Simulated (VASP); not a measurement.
# ZrS (Fm-3m) in VASP: further runs, part 2 of 2

VASP 6.6.1.

**4. Relaxation of volume and atoms at fixed shape, r2SCAN**

This run uses another cell than the first one, of 18.09 Å³/atom.

The input, POSCAR:

```
ZrS
1.0
    0.0000000000      2.6250000000      2.6250000000
    2.6250000000      0.0000000000      2.6250000000
    2.6250000000      2.6250000000      0.0000000000
Zr S
1 1
Direct
    0.0000000000      0.0000000000      0.0000000000
    0.5000000000      0.5000000000      0.5000000000
```

The input, INCAR.step1:

```
ALGO = Normal ; EDIFF = 1E-5
EDIFFG = -0.005 ; ENCUT = 550
GGA = PE ; GGA_COMPAT = F
IBRION = 2 ; ISIF = 3
ISMEAR = 0 ; LASPH = T
LCHARG = F ; LREAL = F
LWAVE = T ; NELM = 120
NELMIN = 4 ; NSW = 100
PREC = Accurate ; SIGMA = 0.3
```

The input, INCAR.step2:

```
ALGO = Normal ; EDIFF = 1E-7
EDIFFG = -0.01 ; ENCUT = 550
GGA_COMPAT = F ; IBRION = 2
ISIF = 8 ; ISMEAR = 0
ISTART = 1 ; LASPH = T
LCHARG = F ; LMIXTAU = T
LREAL = F ; LWAVE = F
METAGGA = R2SCAN ; NELM = 120
NELMIN = 4 ; NSW = 80
PREC = Accurate ; SIGMA = 0.3
```

The input, KPOINTS:

```
k-points
0
Gamma
  4 4 4
```

Potentials or basis: VASP PAW PBE potentials, release 64 (Zr_sv, S).

On the command line:

```sh
$ cat potpaw_PBE.64/Zr_sv/POTCAR potpaw_PBE.64/S/POTCAR > POTCAR
$ cp INCAR.step1 INCAR
$ mpirun -np 1 vasp_std > vasp.out
$ cp INCAR.step2 INCAR
$ mpirun -np 1 vasp_std > vasp.out
```

OUTCAR:

```text
EDIFF = 1E-7
   EDIFFG = -0.01
   ENCUT = 550
   IBRION = 2
   ISIF = 8
   ISMEAR = 0
   ISTART = 1
   LASPH = T
   LREAL = F
   METAGGA = R2SCAN
   NELM = 120
   NELMIN = 4
   NSW = 80
   PREC = Accurate

 ion  position               nearest neighbor table
   1  0.000  0.000  0.000-   2 2.62   2 2.62   2 2.62   2 2.62   2 2.62   2 2.62
   2  0.500  0.500  0.500-   1 2.62   1 2.62   1 2.62   1 2.62   1 2.62   1 2.62

  LATTYP: Found a face centered cubic cell.
 ALAT       =     5.2500000000

  Lattice vectors:

 A1 = (   0.0000000000,   2.6250000000,   2.6250000000)
 A2 = (   2.6250000000,   0.0000000000,   2.6250000000)
 A3 = (   2.6250000000,   2.6250000000,   0.0000000000)

Analysis of symmetry for initial positions (statically):
=====================================================================
 Subroutine PRICEL returns:
 Original cell was already a primitive cell.

 Routine SETGRP: Setting up the symmetry group for a
 face centered cubic supercell.

 Subroutine GETGRP returns: Found 48 space group operations
 (whereof 48 operations were pure point group operations)
 out of a pool of 48 trial point group operations.

The static configuration has the point symmetry O_h .

Analysis of symmetry for dynamics (positions and initial velocities):
=====================================================================
 Subroutine PRICEL returns:
 Original cell was already a primitive cell.

 Routine SETGRP: Setting up the symmetry group for a
 face centered cubic supercell.

 Subroutine GETGRP returns: Found 48 space group operations
 (whereof 48 operations were pure point group operations)
 out of a pool of 48 trial point group operations.

The dynamic configuration has the point symmetry O_h .

 Subroutine INISYM returns: Found 48 space group operations
 (whereof 48 operations are pure point group operations),
 and found     1 'primitive' translations

----------------------------------------------------------------------------------------

                                     Primitive cell

  volume of cell :      36.1758

  direct lattice vectors                    reciprocal lattice vectors
     0.000000000  2.625000000  2.625000000    -0.190476190  0.190476190  0.190476190
     2.625000000  0.000000000  2.625000000     0.190476190 -0.190476190  0.190476190
     2.625000000  2.625000000  0.000000000     0.190476190  0.190476190 -0.190476190

  length of vectors
     3.712310601  3.712310601  3.712310601     0.329914440  0.329914440  0.329914440

  position of ions in fractional coordinates (direct lattice)
     0.000000000  0.000000000  0.000000000
     0.500000000  0.500000000  0.500000000

  ion indices of the primitive-cell ions
   primitive index   ion index
                 1           1
                 2           2

----------------------------------------------------------------------------------------

 KPOINTS: k-points

Automatic generation of k-mesh.
 Grid dimensions read from file:
 generate k-points for:    4    4    4

 Generating k-lattice:

  Cartesian coordinates                     Fractional coordinates (reciprocal lattice)
    -0.047619048  0.047619048  0.047619048     0.250000000  0.000000000  0.000000000
     0.047619048 -0.047619048  0.047619048     0.000000000  0.250000000  0.000000000
     0.047619048  0.047619048 -0.047619048     0.000000000  0.000000000  0.250000000

  Length of vectors
     0.082478610  0.082478610  0.082478610

  Shift w.r.t. Gamma in fractional coordinates (k-lattice)
     0.000000000  0.000000000  0.000000000

 Subroutine IBZKPT returns following result:
 ===========================================

 Found      8 irreducible k-points:

 Following reciprocal coordinates:
            Coordinates               Weight
  0.000000  0.000000  0.000000      1.000000
  0.250000  0.000000  0.000000      8.000000
  0.500000  0.000000  0.000000      4.000000
  0.250000  0.250000  0.000000      6.000000
  0.500000  0.250000  0.000000     24.000000
 -0.250000  0.250000  0.000000     12.000000
  0.500000  0.500000  0.000000      3.000000
 -0.250000  0.500000  0.250000      6.000000
   k-points           NKPTS =      8   k-points in BZ     NKDIM =      8   number of bands    NBANDS=     13
   number of dos      NEDOS =    301   number of ions     NIONS =      2
   total plane-waves  NPLWV =  21952
   dimension x,y,z NGX =    28 NGY =   28 NGZ =   28
   dimension x,y,z NGXF=    56 NGYF=   56 NGZF=   56
   ions per type =               1   1
   NGX,Y,Z   is equivalent  to a cutoff of  12.54, 12.54, 12.54 a.u.
   NGXF,Y,Z  is equivalent  to a cutoff of  25.08, 25.08, 25.08 a.u.
 SYSTEM =  unknown system
   PREC   = accura    normal or accurate (medium, high low for compatibility)
   ISTART =      1    job   : 0-new  1-cont  2-samecut
   ICHARG =      0    charge: 1-file 2-atom 10-const
   ISPIN  =      1    spin polarized calculation?
   LNONCOLLINEAR =      F non collinear calculations
   LSORBIT =      F    spin-orbit coupling
   LASPH  =      T    aspherical Exc in radial PAW
   ENCUT  =  550.0 eV  40.42 Ry    6.36 a.u.   7.10  7.10  7.10*2*pi/ulx,y,z
   NELM   =    120;   NELMIN=  4; NELMDL=  0     # of ELM steps
   EDIFF  = 0.1E-06   stopping-criterion for ELM
   LREAL  =      F    real-space projection
   EDIFFG = -.1E-01   stopping-criterion for IOM
   NSW    =     80    number of steps for IOM
   IBRION =      2    ionic relax: 0-MD 1-quasi-New 2-CG
   NFREE  =      1    steps in history (QN), initial steepest desc. (CG)
   ISIF   =      8    stress and relaxation
   ISYM   =      2    0-nonsym 1-usesym 2-fastsym
   POTIM  = 0.5000    time-step for ionic-motion
   TEBEG  =    0.0;   TEEND  =   0.0 temperature during run
   PSTRESS=    0.0 pullay stress
   NELECT =      18.0000    total number of electrons
   NUPDOWN=      -1.0000    fix difference up-down
   EMIN   =  10.00;   EMAX   =-10.00  energy-range for DOS
   EFERMI =   0.00;   METHOD = LEGACY
   ISMEAR =     0;   SIGMA  =   0.30  broadening in eV -4-tet -1-fermi 0-gaus
   EFERMI_NEDOS =   21; number of points for ismear=-14 and -15
   IALGO  =     38    algorithm
   IMIX   =      4    mixing-type and parameters
     AMIX     =   0.40;   BMIX     =  1.00
     AMIX_MAG =   1.60;   BMIX_MAG =  1.00
  volume/ion in A,a.u.               =      18.09       122.06
  Fermi-wavevector in a.u.,A,eV,Ry     =   1.297258  2.451462 22.896950  1.682878
  Thomas-Fermi vector in A             =   2.428662
   LORBIT       =      0    0 simple, 1 ext, 2 COOP (PROOUT), +10 PAW based schemes
   METAGGA = R2SCAN    functional components
   LHFCALC =     F    Hartree Fock is set to
   AEXX    =    0.0000 exact exchange contribution
   IVDW    =     0    specifies the selected vdW correction
   LEPSILON=     F    determine dielectric tensor
   LRPA    =     F    only Hartree local field effects (RPA)
 conjugate gradient relaxation of ions
 non-spin polarized calculation
 Gauss-broadening in eV      SIGMA  =   0.30
  energy-cutoff  :      550.00
  volume of cell :       36.18
 maximum number of plane-waves:      1068
   NGX = 15   NGY = 15   NGZ = 15

--------------------------------------- Ionic step        1  -------------------------------------------

 number of electron      18.0000000 magnetization

 Free energy of the ion-electron system (eV)
  ---------------------------------------------------
  ext. energy  EPLUGINS =         0.00000000
  ---------------------------------------------------
  free energy    TOTEN  =       -33.93679044 eV

  energy without entropy =      -33.85309682  energy(sigma->0) =      -33.89494363

------------------------ aborting loop because EDIFF is reached ----------------------------------------

  FORCE on cell =-STRESS in cart. coord.  units (eV):
  Direction    XX          YY          ZZ          XY          YZ          ZX
  --------------------------------------------------------------------------------------
  -------------------------------------------------------------------------------------
  Total       -0.4696578     -0.4696578     -0.4696578      0.0000000     -0.0000000      0.0000000
  in kB      -20.8005185    -20.8005185    -20.8005185      0.0000000     -0.0000000      0.0000000
  external PRESSURE =     -20.8005185 kB  Pullay stress =       0.0000000 kB
[... 57 lines left out ...]
  energy  without entropy=      -33.8544247799  energy(sigma->0) =      -33.89469197

--------------------------------------- Ionic step        3  -------------------------------------------

 number of electron      17.9999999 magnetization

 Free energy of the ion-electron system (eV)
  ---------------------------------------------------
  ext. energy  EPLUGINS =         0.00000000
  ---------------------------------------------------
  free energy    TOTEN  =       -33.94045206 eV

  energy without entropy =      -33.85815027  energy(sigma->0) =      -33.89930117

 E-fermi :  11.0110     XC(G=0): -12.0500

 val. band max:       11.0009006841   @ k =   0.2500   0.2500   0.0000
 cond. band min:      11.1490085403   @ k =  -0.2500   0.5000   0.2500
 fundamental gap:      0.1481078563
 Fermi energy:        11.0109646380

 k-point     1 :       0.0000    0.0000    0.0000
  band No.  band energies     occupation
      1     -40.6580      2.00000
      2     -17.9449      2.00000
      3     -17.9449      2.00000
      4     -17.9449      2.00000
      5      -5.7704      2.00000
      6       7.1105      2.00000
      7       7.1105      2.00000
      8       7.1105      2.00000
      9       9.6938      2.00000
     10       9.6938      2.00000
     11       9.6938      2.00000
     12      10.4272      1.99408
     13      10.4272      1.99408
[... 139 lines left out ...]
  FREE ENERGIE OF THE ION-ELECTRON SYSTEM (eV)
  ---------------------------------------------------
  free  energy   TOTEN  =       -33.9404520626 eV

  energy  without entropy=      -33.8581502701  energy(sigma->0) =      -33.89930117

 reached required accuracy - stopping structural energy minimisation
```

Run time: 62 s. Hardware: 1 thread of Intel Xeon Platinum 8488C (Sapphire Rapids), shared host; peak memory 0.16 GiB.

Results:

```yaml
Free_energy: -33.9405 eV
Relaxed_volume: 17.81 Å³/atom
Relaxed_cell: a = 3.693 Å, b = 3.693 Å, c = 3.693 Å, α = 60.00°, β = 60.00°, γ = 60.00°
Space_group_after_relaxing_to_0.1_Å: Fm-3m (No. 225)
Energy_gained_by_relaxing: 1.8 meV/atom
Ionic_steps: 3
Pressure_after_relaxing: -0.1 GPa
```

The path:
```csv
step,energy change (eV),largest force (eV/Å),pressure (GPa),volume (Å³)
1,0.0000,0.0000,-2.08,36.18
2,0.0018,0.0000,2.71,34.96
3,-0.0037,0.0000,-0.06,35.62
```

Final structure:
```
Zr S
1.0
     0.00000    2.61154    2.61154
     2.61154    0.00000    2.61154
     2.61154    2.61154    0.00000
Zr S
1 1
Direct
  0.00000 0.00000 0.00000
  0.50000 0.50000 0.50000
```

Caveat: the k points lie up to 0.52 Å⁻¹ apart in the final cell; the highest band isn't always empty, so the run may have too few bands; the PAW data sets were made with another functional, which shifts forces and pressure a little.

Checking the settings:

The output of one of the VASP runs behind these results (ZrS, r2SCAN, 4×4×4 mesh) holds a warning:

```
Your highest band is occupied at some k-points! Unless you are
performing a calculation for an insulator or semiconductor, without
unoccupied bands, you have included TOO FEW BANDS!! Please increase
the parameter NBANDS in file INCAR to ensure that the highest band
is unoccupied at all k-points. It is always recommended to include
a few unoccupied bands to accelerate the convergence of
molecular-dynamics runs (even for insulators or semiconductors),
since the presence of unoccupied bands improves wavefunction
prediction and helps to suppress 'band-crossings'.
```

With 13 bands the highest one wasn't always empty. A run without an empty band can't tell whether further states should be occupied, and if they should, its results are off.

So the calculation was run again with this line in the INCAR, all else as before:

```
NBANDS = 19
```

The warning no longer appears.

|  | first run | second run |
| --- | --- | --- |
| energy per atom, σ → 0 (eV) | -16.9497 | -16.9497 |
| relaxed volume per atom (Å³) | 17.81 | 17.81 |
| relaxed length of the first cell vector (Å) | 3.693 | 3.693 |

Here the values hardly move, which could only be known by checking.

Both runs used VASP 6.6.1, the later one in a build with local bug fixes. The second took 60 s on one core of an Intel Xeon 6975P-C, on a shared host.
